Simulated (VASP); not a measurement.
**InSe: formation energy of a vacancy on the Se site**

Wanted: what a vacancy on the Se site costs in InSe and how the lattice relaxes round it. The start is a cell from a database of measured crystal structures.

Program: VASP 6.6.1. Level of theory: r2SCAN; plane waves and PAW (In, Se), in the first sound run; inputs show where later runs differ. Results are calculated unless marked as measured.

Most raw output is cut from this account.

The database entry behind the starting cell differs from later determinations by our own check (c about 1.7 % long), so it need not match the best structure at ambient conditions.

**1. The host crystal**

It takes space group P6_3/mmc (No. 194, hexagonal). The conventional cell has a = 4.050 Å, b = 4.050 Å, c = 16.930 Å, α = 90.00°, β = 90.00°, γ = 120.00°. In has 3 Se at 2.52 Å nearest. Nearest to Se lie 3 In at 2.52 Å. Farther neighbours and most contacts between anions are not listed.

**2. Relaxing the host crystal**

First cell and atoms are relaxed at a raised cutoff, so that later runs start from this functional's own cell.

The input, INCAR:

```
SYSTEM = InSe
PREC = Accurate
ENCUT = 350
EDIFF = 1E-06
NELM = 120
ISMEAR = 0
SIGMA = 0.05
LREAL = .FALSE.
ALGO = Normal
METAGGA = R2SCAN
LASPH = .TRUE.
NBANDS = 26
LORBIT = 11
LWAVE = .FALSE.
LCHARG = .FALSE.
KPAR = 4
IBRION = 2
NSW = 40
ISIF = 3
EDIFFG = -0.02
POTIM = 0.4
```

The input, POSCAR:

```
InSe
1.0
    4.0500000000      0.0000000000      0.0000000000
   -2.0250000000      3.5074028853      0.0000000000
    0.0000000000      0.0000000000     16.9300000000
In Se
4 4
Direct
    0.6666666667      0.3333333333      0.8430000000
    0.3333333333      0.6666666667      0.3430000000
    0.6666666667      0.3333333333      0.6570000000
    0.3333333333      0.6666666667      0.1570000000
    0.6666666667      0.3333333333      0.3980000000
    0.3333333333      0.6666666667      0.8980000000
    0.6666666667      0.3333333333      0.1020000000
    0.3333333333      0.6666666667      0.6020000000
```

The input, KPOINTS:

```
Automatic mesh
0
Gamma
5 5 2
0 0 0
```

Potentials, in the order of the species: In and Se (PBE family, release 64).

The run is started by

```
mpirun -np 4 vasp_std
```

Elapsed: 8.5 min, on 4 MPI ranks of AMD EPYC 9R45, shared host; peak memory 1.2 GiB.

The gap is read on the k-mesh alone, so it is an upper bound where the band edges lie off the mesh. The PAW data sets were made with PBE, which is usual practice but a small mismatch for other functionals. The data set In keeps the semicore shell frozen, which is cheaper and a little less accurate. The run keeps the 24 symmetry operations of its start, so it cannot find a distortion of lower symmetry.

Step by step:

```
step  energy less that of the first step (eV)  largest force (eV/Å)  pressure (GPa)  volume (Å³)
   1                                   0.0000                3.1125            7.13       240.49
   2                                  -1.2914                0.2374           -4.22       279.31
   3                                  -1.4707                0.9504           -2.11       267.80
   4                                  -1.7219                0.5229           -1.35       258.01
   5                                  -1.8170                0.2108           -0.13       247.31
   6                                  -1.8188                0.1771           -0.32       248.76
   7                                  -1.8938                0.2092            0.35       244.72
   8                                  -1.9155                0.2366            1.00       241.20
   9                                  -1.9331                0.1585           -0.46       245.62
  10                                  -1.9386                0.0447            0.00       244.18
  11                                  -1.9390                0.0314            0.00       244.18
  12                                  -1.9393                0.0386            0.02       244.18
  13                                  -1.9396                0.0341            0.03       244.22
  14                                  -1.9403                0.0198            0.09       244.36
  15                                  -1.9412                0.0097            0.19       244.64
  16                                  -1.9413                0.0227            0.25       244.78
  17                                  -1.9415                0.0205            0.23       244.96
  18                                  -1.9421                0.0129            0.17       245.52
  19                                  -1.9427                0.0019            0.05       246.62
```

```
conventional cell, symmetrised  before   after  change
                         a (Å)   4.050   4.053  +0.1 %
                         b (Å)   4.050   4.053  +0.1 %
                         c (Å)  16.930  17.338  +2.4 %
              volume (Å³/atom)   30.06   30.83  +2.5 %
```

The atoms that moved most (Å, as changes of fractional coordinates times the final cell):

```
atom     dx     dy      dz  length
 In4  0.000  0.000   0.218   0.218
 In3  0.000  0.000   0.218   0.218
 In2  0.000  0.000  -0.218   0.218
 In1  0.000  0.000  -0.218   0.218
 Se7  0.000  0.000  -0.095   0.095
 Se5  0.000  0.000   0.095   0.095
 Se6  0.000  0.000   0.095   0.095
 Se8  0.000  0.000  -0.095   0.095
```

Final coordinates:

```xyz
8
Lattice="4.0527 0.0000 0.0000 -2.0264 3.5098 0.0000 0.0000 0.0000 17.3382" Properties=species:S:1:pos:R:3 pbc="T T T"
In    2.0264    1.1699   14.3980
In    0.0000    2.3398    5.7289
In    2.0264    1.1699   11.6092
In    0.0000    2.3398    2.9402
Se    2.0264    1.1699    6.9956
Se    0.0000    2.3398   15.6647
Se    2.0264    1.1699    1.6735
Se    0.0000    2.3398   10.3426
```

A gap read on the k-mesh alone can miss the band edges.

Numbers from this step:

| Quantity | Value |
| --- | --- |
| electronic cycles | 146 |
| electrons | 36 |
| free energy (TOTEN) | -152.9229 eV |
| Fermi energy | 2.415 eV |
| labelled metallic, from the levels on this mesh | no |
| gap on the k-mesh | 0.8926 eV |
| least direct gap on the k-mesh | 0.8926 eV |

The run ended after 19 ionic steps, 1.943 eV below its first step, once forces and stress met EDIFFG = -0.02.

**3. Screening in the host**

This step: PBE; plane waves and PAW (In, Se) (VASP 6.6.1).

Charged cells interact with their images through the host's screening, so the correction needs its dielectric constant.

The input, INCAR:

```
SYSTEM = InSe
PREC = Accurate
ENCUT = 300
EDIFF = 1E-08
NELM = 120
ISMEAR = 0
SIGMA = 0.05
LREAL = .FALSE.
ALGO = Normal
GGA = PE
NBANDS = 26
LWAVE = .FALSE.
LCHARG = .FALSE.
KPAR = 4
LASPH = .TRUE.
LEPSILON = .TRUE.
IBRION = 8
NSW = 1
```

The input, POSCAR:

```
InSe
1.0
    4.0527192663      0.0000000000      0.0000000000
   -2.0263596332      3.5097578390      0.0000000000
    0.0000000000      0.0000000000     17.3381553479
In Se
4 4
Direct
    0.6666666667      0.3333333333      0.8304221673
    0.3333333333      0.6666666667      0.3304221673
    0.6666666667      0.3333333333      0.6695778327
    0.3333333333      0.6666666667      0.1695778327
    0.6666666667      0.3333333333      0.4034787477
    0.3333333333      0.6666666667      0.9034787477
    0.6666666667      0.3333333333      0.0965212523
    0.3333333333      0.6666666667      0.5965212523
```

The input, KPOINTS:

```
Automatic mesh
0
Gamma
6 6 2
0 0 0
```

The run is started by

```
mpirun -np 4 vasp_std
```

Elapsed: 3.8 min, on 4 MPI ranks; peak memory 1.8 GiB; 15 min of CPU time.

Energies printed during the response cycles are not total energies of the cell. With a direct gap this small, the dielectric response converges slowly with the mesh, so tensor and charges are uncertain; a mesh that holds the point of the least gap tends to give too large a tensor.

Numbers from this step:

```
pressure of the cell           : 1.754 GPa
largest force of the cell      : 0.2283 eV/Å
Fermi energy                   : 2.692 eV
gap on the k-mesh              : 0.4912 eV
least direct gap on the k-mesh : 0.4912 eV
```

Electronic dielectric tensor with local fields:

```
 8.19  0.00  0.00
 0.00  8.19  0.00
 0.00  0.00 14.59
```

Ionic part of the static dielectric tensor:

```
3.38 0.00 0.00
0.00 3.38 0.00
0.00 0.00 0.44
```

Born effective charge (e), principal values of the symmetric part by kind of site:

```
atom  atoms with these values    low  middle   high   mean
 In1                        4   0.97    2.52   2.52   2.01
 Se5                        4  -2.52   -2.52  -0.97  -2.01
```

In full for Se5:

```
-2.52  0.00  0.00
 0.00 -2.52  0.00
 0.00  0.00 -0.97
```

Lines of the infrared spectrum (strongest = 100):

```
position (cm⁻¹)  lines merged  squared mode dipole, relative
             11             2                            0.0
             22             1                            0.0
             36             2                            0.0
             37             2                            0.0
            103             1                            0.0
            106             1                            0.0
            175             4                            0.0
            179             4                            100
            192             1                            7.4
            202             1                            0.0
            227             2                            0.0
```

The electrons screen with a mean of 10.32 and the ions add 2.40; the sum enters the correction.

**4. The perfect supercell**

This step: r2SCAN; plane waves and PAW (In, Se) (VASP 6.6.1).

System of this step: InSe. Symmetry: P6_3/mmc, No. 194, hexagonal system. Conventional cell: a = 4.053 Å, b = 4.053 Å, c = 17.338 Å, α = 90.00°, β = 90.00°, γ = 120.00°. Nearest to In lie 3 Se at 2.66 Å and 1 In at 2.79 Å. Nearest to Se lie 3 In at 2.66 Å. Farther neighbours and most contacts between anions are not listed.

The same cell, mesh and cutoff without the defect give the energy to subtract and, in a gapped host, the band edges to count from, so that most errors cancel.

The input, INCAR:

```
SYSTEM = InSe
PREC = Normal
ENCUT = 300
EDIFF = 1E-05
NELM = 120
ISMEAR = 0
SIGMA = 0.05
LREAL = Auto
ALGO = Normal
METAGGA = R2SCAN
LASPH = .TRUE.
NBANDS = 96
LORBIT = 11
LWAVE = .FALSE.
LCHARG = .FALSE.
NCORE = 4
```

The input, POSCAR:

```
InSe
1.0
    8.1054385326      0.0000000000      0.0000000000
   -4.0527192664      7.0195156780      0.0000000000
    0.0000000000      0.0000000000     17.3381553479
In Se
16 16
Direct
    0.3333333334      0.1666666666      0.8304221673
    0.3333333333      0.6666666666      0.8304221673
    0.8333333333      0.1666666666      0.8304221673
    0.8333333333      0.6666666666      0.8304221673
    0.1666666666      0.3333333334      0.3304221673
    0.1666666666      0.8333333333      0.3304221673
    0.6666666666      0.3333333334      0.3304221673
    0.6666666666      0.8333333333      0.3304221673
    0.3333333334      0.1666666666      0.6695778327
    0.3333333333      0.6666666666      0.6695778327
    0.8333333333      0.1666666666      0.6695778327
    0.8333333333      0.6666666666      0.6695778327
    0.1666666666      0.3333333334      0.1695778327
    0.1666666666      0.8333333333      0.1695778327
    0.6666666666      0.3333333334      0.1695778327
    0.6666666666      0.8333333333      0.1695778327
    0.3333333334      0.1666666666      0.4034787477
    0.3333333333      0.6666666666      0.4034787477
    0.8333333333      0.1666666666      0.4034787477
    0.8333333333      0.6666666666      0.4034787477
    0.1666666666      0.3333333334      0.9034787477
    0.1666666666      0.8333333333      0.9034787477
    0.6666666666      0.3333333334      0.9034787477
    0.6666666666      0.8333333333      0.9034787477
    0.3333333334      0.1666666666      0.0965212523
    0.3333333333      0.6666666666      0.0965212523
    0.8333333333      0.1666666666      0.0965212523
    0.8333333333      0.6666666666      0.0965212523
    0.1666666666      0.3333333334      0.5965212523
    0.1666666666      0.8333333333      0.5965212523
    0.6666666666      0.3333333334      0.5965212523
    0.6666666666      0.8333333333      0.5965212523
```

The input, KPOINTS:

```
Automatic mesh
0
Gamma
2 2 1
0 0 0
```

The run is started by

```
mpirun -np 4 vasp_std
```

Run time: 41 s. Hardware: 4 MPI ranks; peak memory 0.65 GiB.

This step gave:

| Property | Result |
| --- | --- |
| electronic cycles | 14 |
| electrons | 144 |
| free energy (TOTEN) | -611.2317 eV |
| Fermi energy | 2.453 eV |
| gap on the k-mesh | 0.8891 eV |

No direct gap is given, since this cell folds other wave vectors onto the zone centre.

The perfect cell has a gap of 0.89 eV on this mesh, with its valence-band top at 2.218 eV, and charged states follow.

**5. Reference Se**

This step: r2SCAN; plane waves and PAW (Se) (VASP 6.6.1).

System of this step: Se. The structure is trigonal, space group P3_121 (No. 152). The conventional cell has a = 4.505 Å, b = 4.505 Å, c = 4.979 Å, α = 90.00°, β = 90.00°, γ = 120.00°. Nearest to Se lie 2 Se at 2.38 Å.

The reference for Se is its crystal, relaxed at the cutoff of the large cell.

The input, INCAR:

```
SYSTEM = Se
PREC = Normal
ENCUT = 300
EDIFF = 1E-05
NELM = 120
ISMEAR = 0
SIGMA = 0.1
LREAL = Auto
ALGO = Normal
METAGGA = R2SCAN
LASPH = .TRUE.
NBANDS = 15
LORBIT = 11
LWAVE = .FALSE.
LCHARG = .FALSE.
KPAR = 4
IBRION = 2
NSW = 25
ISIF = 3
EDIFFG = -0.02
POTIM = 0.4
```

The input, POSCAR:

```
Se
1.0
    4.5048207049      0.0000000000      0.0000000000
   -2.2524103524      3.9012891699      0.0000000000
    0.0000000000      0.0000000000      4.9787963167
Se
3
Direct
    0.2178929800      0.0000000000      0.3333333300
    0.0000000000      0.2178929800      0.6666666700
    0.7821070200      0.7821070200      0.0000000000
```

The input, KPOINTS:

```
Automatic mesh
0
Gamma
7 7 6
0 0 0
```

The projector-augmented-wave data sets are Se (PBE family, release 64).

The run is started by

```
mpirun -np 4 vasp_std
```

The job ended after 17 s (4 MPI ranks; peak memory 0.47 GiB; 65 s of CPU time).

The run keeps the 6 symmetry operations of its start, so it cannot find a distortion of lower symmetry.

Step by step:

```
step  energy less that of the first step (eV)  largest force (eV/Å)  pressure (GPa)  volume (Å³)
   1                                   0.0000                0.0311           -0.05        87.50
   2                                  -0.0001                0.0024            0.03        87.42
   3                                  -0.0001                0.0044            0.05        87.39
   4                                  -0.0002                0.0053            0.05        87.45
```

```
conventional cell, symmetrised  before  after  change
                         a (Å)   4.505  4.500  -0.1 %
                         b (Å)   4.505  4.500  -0.1 %
                         c (Å)   4.979  4.986  +0.2 %
              volume (Å³/atom)   29.17  29.15  -0.1 %
```

Final coordinates:

```xyz
3
Lattice="4.5000 0.0000 0.0000 -2.2500 3.8972 0.0000 0.0000 0.0000 4.9864" Properties=species:S:1:pos:R:3 pbc="T T T"
Se    0.9786    0.0000    1.6621
Se   -0.4893    0.8475    3.3243
Se    1.7607    3.0497    0.0000
```

This step gave:

| Item | Value |
| --- | --- |
| electronic cycles | 20 |
| electrons | 18 |
| free energy (TOTEN) | -42.92 eV |
| Fermi energy | 2.254 eV |
| gap on the k-mesh | 1.483 eV |
| least direct gap on the k-mesh | 1.693 eV |

The run ended after 4 ionic steps, 0.000 eV below its first step, once forces and stress met EDIFFG = -0.02.

Energy at zero smearing: -42.91538 eV.

**6. Reference In**

This step: r2SCAN; plane waves and PAW (In) (VASP 6.6.1).

System of this step: In. It takes space group I4/mmm (No. 139, tetragonal). The conventional cell has a = 3.246 Å, b = 3.246 Å, c = 4.939 Å, α = 90.00°, β = 90.00°, γ = 90.00°. Nearest to In lie 12 In at 3.25 to 3.37 Å.

In is not exchanged here; its energy serves the host's formation enthalpy.

Changes to INCAR since step 5:

```diff
@@ -1,2 +1,2 @@
-SYSTEM = Se
+SYSTEM = In
 PREC = Normal
@@ -5,3 +5,3 @@
 NELM = 120
-ISMEAR = 0
+ISMEAR = 1
 SIGMA = 0.1
@@ -11,3 +11,3 @@
 LASPH = .TRUE.
-NBANDS = 15
+NBANDS = 7
 LORBIT = 11
```

The input, POSCAR:

```
In
1.0
   -1.6228100628      1.6228100628      2.4694200000
    1.6228100628     -1.6228100628      2.4694200000
    1.6228100628      1.6228100628     -2.4694200000
In
1
Direct
    0.0000000000      0.0000000000      0.0000000000
```

The input, KPOINTS:

```
Automatic mesh
0
Gamma
11 11 11
0 0 0
```

Potentials, in the order of the species: In (PBE family, release 64).

The run is started by

```
mpirun -np 4 vasp_std
```

Run time: 11 s. Hardware: 4 MPI ranks; peak memory 0.34 GiB.

This run has no spin polarisation. Its electron count is odd, so without a moment it is a metal by construction. The k-mesh is coarse for a metal. The run keeps the 16 symmetry operations of its start, so it cannot find a distortion of lower symmetry.

Relaxation path:

```
step  energy less that of the first step (eV)  largest force (eV/Å)  pressure (GPa)  volume (Å³)
   1                                   0.0000                0.0000            0.45        26.01
   2                                  -0.0004                0.0000            0.23        26.23
   3                                  -0.0003                0.0000           -0.22        26.47
   4                                  -0.0004                0.0000           -0.14        26.36
   5                                  -0.0004                0.0000           -0.02        26.30
```

```
conventional cell, symmetrised  before  after  change
                         a (Å)   3.246  3.260  +0.4 %
                         b (Å)   3.246  3.260  +0.4 %
                         c (Å)   4.939  4.949  +0.2 %
              volume (Å³/atom)   26.01  26.30  +1.1 %
```

Final coordinates:

```xyz
1
Lattice="-1.6300 1.6300 2.4743 1.6300 -1.6300 2.4743 1.6300 1.6300 -2.4743" Properties=species:S:1:pos:R:3 pbc="T T T"
In    0.0000    0.0000    0.0000
```

This step gave:

```yaml
electrons: 3
free_energy_toten: -22.58 eV
energy_at_zero_smearing: -22.58 eV
fermi_energy: 4.961 eV
labelled_metallic_from_the_levels_on_this_mesh: yes
```

The run ended after 5 ionic steps, 0.000 eV below its first step, once forces and stress met EDIFFG = -0.02.

Energy at zero smearing: -22.58182 eV.

**A fault in the set-up: too coarse a k mesh for the dielectric tensor**

The dielectric tensor of the dielectric run in step 3 comes from a 6×6×2 mesh. It converges far more slowly with the k mesh than the energy does, because the transitions with the least energy weigh most and often lie in a small part of the zone. VASP doesn't warn of that, so only denser meshes can show it.

The rerun has a denser mesh (without the modes, to save time). Changes to INCAR:

```diff
-IBRION = 8
-NSW = 1
```

KPOINTS:

```
Automatic mesh
0
Gamma
24 24 8
0 0 0
```

VASP rounds the bands to 28 for these ranks. The runs side by side:

| run | k mesh | ε∞ xx | ε∞ zz | Born charge xx of the first In (e) | Born charge xx of the first Se (e) | wall time |
| --- | --- | --- | --- | --- | --- | --- |
| first run | 6×6×2 | 8.190 | 14.592 | 2.523 | -2.523 | 3.8 min |
| the same again | 6×6×2 | 8.190 | 14.592 | 2.523 | -2.523 | 4.1 min |
| test | 9×9×3 | 7.702 | 8.951 | 2.465 | -2.465 | 2.6 min |
| test | 12×12×4 | 7.650 | 7.739 | 2.460 | -2.460 | 5.1 min |
| test | 18×18×6 | 7.649 | 7.262 | 2.459 | -2.459 | 13 min |
| rerun | 24×24×8 | 7.651 | 7.196 | 2.459 | -2.459 | 28 min |

The last two rows agree within 0.067 in ε∞ and 0.001 e, so these results are converged in this setting to about that. The first run was on 4 MPI ranks of AMD EPYC 9R45 (Zen 5), shared host. The new runs used another build of VASP 6.6.1, on 16 MPI ranks of AMD EPYC (Zen 3) in a virtual machine, shared host.

ε∞ xx goes from 8.190 to 7.651 (-6.6 %), ε∞ zz goes from 14.592 to 7.196 (-50.7 %) and the Born charge xx of the first In goes from 2.523 to 2.459 e (-2.5 %). These values supersede the first ones. Other numbers and conclusions above still rest on the first settings, and may be off too.

(Part 1 of 2 ends here.)

[Lines on the potential files, build, host, timing and source positions are cut from VASP's logs without a mark.]

[Logs are printed without paths, hosts, clocks, repeated set-up lines and the standing remarks that a program may print on its own settings, such as how far it seeks lower states.]

[Hosts, paths, dates, database ids (printed as entryN), source tags and the programs' standing remarks are cut or masked in the printed files.]

[In band tables of VASP the shares of atoms and orbitals are scaled to a sum of 1 inside the atoms' spheres.]

[Runs that stopped without an error message from VASP are left out.]
